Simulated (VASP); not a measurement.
# Mg (P6/mmm) in VASP: further runs, part 2 of 2

VASP 6.6.1. Earlier steps stand in the parts before.

### Step 4. Single point, PBE

This run uses another cell than the first one, of 12.84 Å³/atom, 0.538 times its volume.

INCAR reads:

```
SYSTEM = Mg
  PREC = Accurate
  ENCUT = 600
  EDIFF = 1E-6
  ISMEAR = -1
  SIGMA = 0.1
  LREAL = .FALSE.
  LASPH = .TRUE.
  NELM = 120
  ALGO = Normal
  ISIF = 2
  LWAVE = .FALSE.
  LCHARG = .TRUE.
  GGA = PE
  LELF = .TRUE.
  LVHAR = .TRUE.
  NBANDS = 11
  GGA_COMPAT = .FALSE.
```

KPOINTS reads:

```
Automatic mesh
0
G
  14 14 13
  0 0 0
```

POSCAR reads:

```
Mg
1.0
    2.5171844316      0.0000000000      0.0000000000
   -1.2585922158      2.1799456638      0.0000000000
    0.0000000000      0.0000000000      2.3404628134
Mg
1
Direct
    0.0000000000      0.0000000000      0.0000000000
```

Potentials or basis: VASP PAW PBE potentials, release 64 (Mg_sv).

On the command line:

```bash
> cat potpaw_PBE.64/Mg_sv/POTCAR > POTCAR
> mpirun -np 1 vasp_std > vasp.out
```

OUTCAR:

```text
SYSTEM = Mg
   PREC = Accurate
   ENCUT = 600
   EDIFF = 1E-6
   ISMEAR = -1
   LREAL = .FALSE.
   LASPH = .TRUE.
   NELM = 120
   ISIF = 2
   GGA = PE

 ion  position               nearest neighbor table
   1  0.000  0.000  0.000-

  LATTYP: Found a hexagonal cell.
 ALAT       =     2.5171844316
 C/A-ratio  =     0.9297939333

  Lattice vectors:

 A1 = (   2.5171844316,   0.0000000000,   0.0000000000)
 A2 = (  -1.2585922158,   2.1799456638,   0.0000000000)
 A3 = (   0.0000000000,   0.0000000000,   2.3404628134)

Analysis of symmetry for initial positions (statically):
=====================================================================
 Subroutine PRICEL returns:
 Original cell was already a primitive cell.

 Routine SETGRP: Setting up the symmetry group for a
 hexagonal supercell.

 Subroutine GETGRP returns: Found 24 space group operations
 (whereof 24 operations were pure point group operations)
 out of a pool of 24 trial point group operations.

The static configuration has the point symmetry D_6h.

Analysis of symmetry for dynamics (positions and initial velocities):
=====================================================================
 Subroutine PRICEL returns:
 Original cell was already a primitive cell.

 Routine SETGRP: Setting up the symmetry group for a
 hexagonal supercell.

 Subroutine GETGRP returns: Found 24 space group operations
 (whereof 24 operations were pure point group operations)
 out of a pool of 24 trial point group operations.

The dynamic configuration has the point symmetry D_6h.

 Subroutine INISYM returns: Found 24 space group operations
 (whereof 24 operations are pure point group operations),
 and found     1 'primitive' translations

----------------------------------------------------------------------------------------

                                     Primitive cell

  volume of cell :      12.8429
[... 105 lines left out ...]
   IMIX   =      4    mixing-type and parameters
     AMIX     =   0.40;   BMIX     =  1.00
     AMIX_MAG =   1.60;   BMIX_MAG =  1.00
  volume/ion in A,a.u.               =      12.84        86.67
  Fermi-wavevector in a.u.,A,eV,Ry     =   1.506101  2.846118 30.862631  2.268339
  Thomas-Fermi vector in A             =   2.616862
   LORBIT       =      0    0 simple, 1 ext, 2 COOP (PROOUT), +10 PAW based schemes
   GGA     = PE    functional components
   LHFCALC =     F    Hartree Fock is set to
   AEXX    =    0.0000 exact exchange contribution
   IVDW    =     0    specifies the selected vdW correction
   LEPSILON=     F    determine dielectric tensor
   LRPA    =     F    only Hartree local field effects (RPA)
 non-spin polarized calculation
  energy-cutoff  :      600.00
  volume of cell :       12.84
 maximum number of plane-waves:       439
 NGX is ok and might be reduce to    20
   NGX =  9   NGY =  9   NGZ =  9

 number of electron      10.0000024 magnetization

 Free energy of the ion-electron system (eV)
  ---------------------------------------------------
  ext. energy  EPLUGINS =         0.00000000
  ---------------------------------------------------
  free energy    TOTEN  =         0.26121850 eV

  energy without entropy =        0.27180546  energy(sigma->0) =        0.26651198

 E-fermi :   6.2201     XC(G=0): -10.9453

 val. band max:        6.1814508888   @ k =   0.2143   0.0714   0.4615
 cond. band min:       6.2239209135   @ k =   0.3571   0.0714   0.4615
 fundamental gap:      0.0424700248
 Fermi energy:         6.2200735248

 k-point     1 :       0.0000    0.0000    0.0000
  band No.  band energies     occupation
      1     -69.7816      2.00000
      2     -36.3648      2.00000
      3     -36.3564      2.00000
      4     -36.3564      2.00000
      5      -3.6109      2.00000
      6      17.7548      0.00000
      7      22.3243      0.00000
      8      22.3243      0.00000
      9      22.6211      0.00000
     10      25.6462      0.00000
     11      27.2907      0.00000
[... 309 lines left out ...]
 k-point    24 :       0.3571    0.2857    0.0000
  band No.  band energies     occupation
      1     -69.7270      2.00000
      2     -36.5891      2.00000
      3     -36.5418      2.00000
      4     -36.3298      2.00000
      5       4.8002      2.00000
      6       5.7352      1.98444
      7       9.2094      0.00000
      8      27.8475      0.00000
      9      27.8894      0.00000
     10      29.2134      0.00000
     11      30.5527      0.00000

 [... further k-points ...]
[... 5 lines left out ...]
  --------------------------------------------------------------------------------------
  -------------------------------------------------------------------------------------
  Total        5.3906243      5.3906243      5.4113329      0.0000000     -0.0000000      0.0000000
  in kB      672.4921178    672.4921178    675.0755583      0.0000000     -0.0000000      0.0000000
  external PRESSURE =     673.3532646 kB  Pullay stress =       0.0000000 kB

 VOLUME and BASIS-vectors are now :
 -----------------------------------------------------------------------------
  energy-cutoff  :      600.00
  volume of cell :       12.84
      direct lattice vectors                 reciprocal lattice vectors
     2.517184432  0.000000000  0.000000000     0.397269261  0.229363515  0.000000000
    -1.258592216  2.179945664  0.000000000     0.000000000  0.458727030  0.000000000
     0.000000000  0.000000000  2.340462813     0.000000000  0.000000000  0.427265921

 POSITION                                       TOTAL-FORCE (eV/Angst)
 -----------------------------------------------------------------------------------
      0.00000      0.00000      0.00000         0.000000      0.000000      0.000000
 -----------------------------------------------------------------------------------
    total drift:                               -0.000000      0.000000      0.000000

  FREE ENERGIE OF THE ION-ELECTRON SYSTEM (eV)
  ---------------------------------------------------
  free  energy   TOTEN  =         0.2612185004 eV

  energy  without entropy=        0.2718054579  energy(sigma->0) =        0.26651198
```

stdout:

```text
POSCAR found type information on POSCAR Mg
 POSCAR found :  1 types and       1 ions
 scaLAPACK will be used
 LDA part: xc-table for (Slater+PW92), standard interpolation
 POSCAR, INCAR and KPOINTS ok, starting setup
 FFT: planning ... GRIDC
 FFT: planning ... GRID_SOFT
 FFT: planning ... GRID
 WAVECAR not read
 entering main loop
```

Run time: 17 s. Hardware: 1 thread of Intel Xeon Platinum 8488C (Sapphire Rapids), shared host; peak memory 0.13 GiB.

What came out:

| Quantity | Value |
| --- | --- |
| Free energy | 0.2612 eV |
| Pressure | 67.3 GPa |
| Band gap on the k mesh | zero (band 5 reaches 9.76 eV, above the bottom of band 6 at 4.24 eV) |

Caveat: the cutoff is under 1.25 times the usual one of these potentials, so pressure, stress and relaxed cells hold a basis-set (Pulay) error.

### Step 5. Single point, PBE

This run uses another cell than the first one, of 11.04 Å³/atom, 0.463 times its volume.

INCAR reads:

```
ALGO = Normal
EDIFF = 1E-6
ENCUT = 600
GGA = PE
GGA_COMPAT = F
ISIF = 2
ISMEAR = -1
LASPH = T
LCHARG = F
LREAL = F
LWAVE = F
NBANDS = 11
NELM = 120
PREC = Accurate
SIGMA = 0.1
```

KPOINTS reads:

```
k-points
0
Gamma
  14 14 13
```

POSCAR reads:

```
Mg
1.0
    2.4013257785      0.0000000000      0.0000000000
   -1.2006628893      2.0796091269      0.0000000000
    0.0000000000      0.0000000000      2.2117096066
Mg
1
Direct
    0.0000000000      0.0000000000      0.0000000000
```

On the command line:

```bash
> cat potpaw_PBE.64/Mg_sv/POTCAR > POTCAR
> mpirun -np 1 vasp_std > vasp.out
```

Wall time 17 s (1 thread of AMD EPYC 9R45 (Zen 5), shared host); peak memory 0.1 GiB.

The run converged. Its results:

```
Free energy            : 1.2356 eV
Pressure               : 108.2 GPa
Band gap on the k mesh : zero (band 5 reaches 11.10 eV, above the bottom of band 6 at 5.71 eV)
```

Stress tensor (GPa, compression positive):
```
108.40   0.00   0.00
  0.00 108.40   0.00
  0.00   0.00 107.93
```

Levels at points of the mesh, in eV from the Fermi level:
| k point | band 3 | band 4 | band 5 | band 6 | band 7 | band 8 |
| --- | --- | --- | --- | --- | --- | --- |
| (0.00, 0.00, 0.00) | -42.72 | -42.70 | -10.69 | 12.39 | 17.09 | 17.09 |
| (0.50, 0.00, 0.00) | -42.82 | -42.65 | -3.32 | -1.57 | 11.49 | 13.99 |

Caveat: the cutoff is under 1.25 times the usual one of these potentials, so pressure, stress and relaxed cells hold a basis-set (Pulay) error.

### Step 6. The runs side by side

| task | potentials or basis | cell | second run | gap on the mesh (eV) | pressure (GPa) |
| --- | --- | --- | --- | --- | --- |
| relaxation of cell and atoms | VASP PAW PBE potentials, release 64 (Mg) | relaxed from a = 3.083, b = 3.083, c = 2.898 Å, angles 90.0, 90.0, 120.0°, 1 atom | - | none | 0.0 |
| single point | VASP PAW PBE potentials, release 64 (Mg_sv) | a = 2.401, b = 2.401, c = 2.212 Å, angles 90.0, 90.0, 120.0°, 1 atom | valence_matched | none | 108.2 |
| single point | VASP PAW PBE potentials, release 64 (Mg_sv) | a = 2.517, b = 2.517, c = 2.340 Å, angles 90.0, 90.0, 120.0°, 1 atom | valence_matched | none | 67.3 |

Alike in all rows: level PBE; no spin polarisation; k mesh 14 × 14 × 13; cutoff (eV) 600; smearing fermi-dirac 0.1 eV.

Caveats: the cutoff is under 1.25 times the usual one of these potentials, so pressure, stress and relaxed cells hold a basis-set (Pulay) error (some runs).

Absolute energies hang on the potentials; compare differences alone.

The «fundamental gap» in VASP's log is the distance between the sampled levels on either side of the Fermi energy, which even a metal has on a finite mesh.

Refining the calculation:

A setting needs another look in some of the VASP runs behind these results. With these potentials the plane-wave cutoff is too low for an accurate stress. An incomplete basis shows most in the stress, where it acts as a false pressure (Pulay stress), and so also in a relaxed cell. The usual choice for stresses is about 1.3 times the largest ENMAX.

Each run in the table below was done again with the change shown and all else as before. No other runs are compared here.

| run | change | quantity | first run | second run |
| --- | --- | --- | --- | --- |
| step 5: Mg, PBE, 14×14×13 mesh, Mg_sv, input cell of 11.04 Å³ per atom | ENCUT 600 → 650 | pressure (GPa) | 108.24 | 107.38 |
| step 4: Mg, PBE, 14×14×13 mesh, Mg_sv, input cell of 12.84 Å³ per atom | ENCUT 600 → 650 | pressure (GPa) | 67.34 | 66.58 |

As far as this setting goes, the second runs' values are the better ones. The other settings and the input cells are as before, and weren't tested. What the text above works out from the first values needs another look.

All runs used VASP 6.6.1, the later ones in a build with local bug fixes that don't change this comparison. The second runs took 7.7 s to 15 s each on one core of an Intel Xeon, on a shared host.
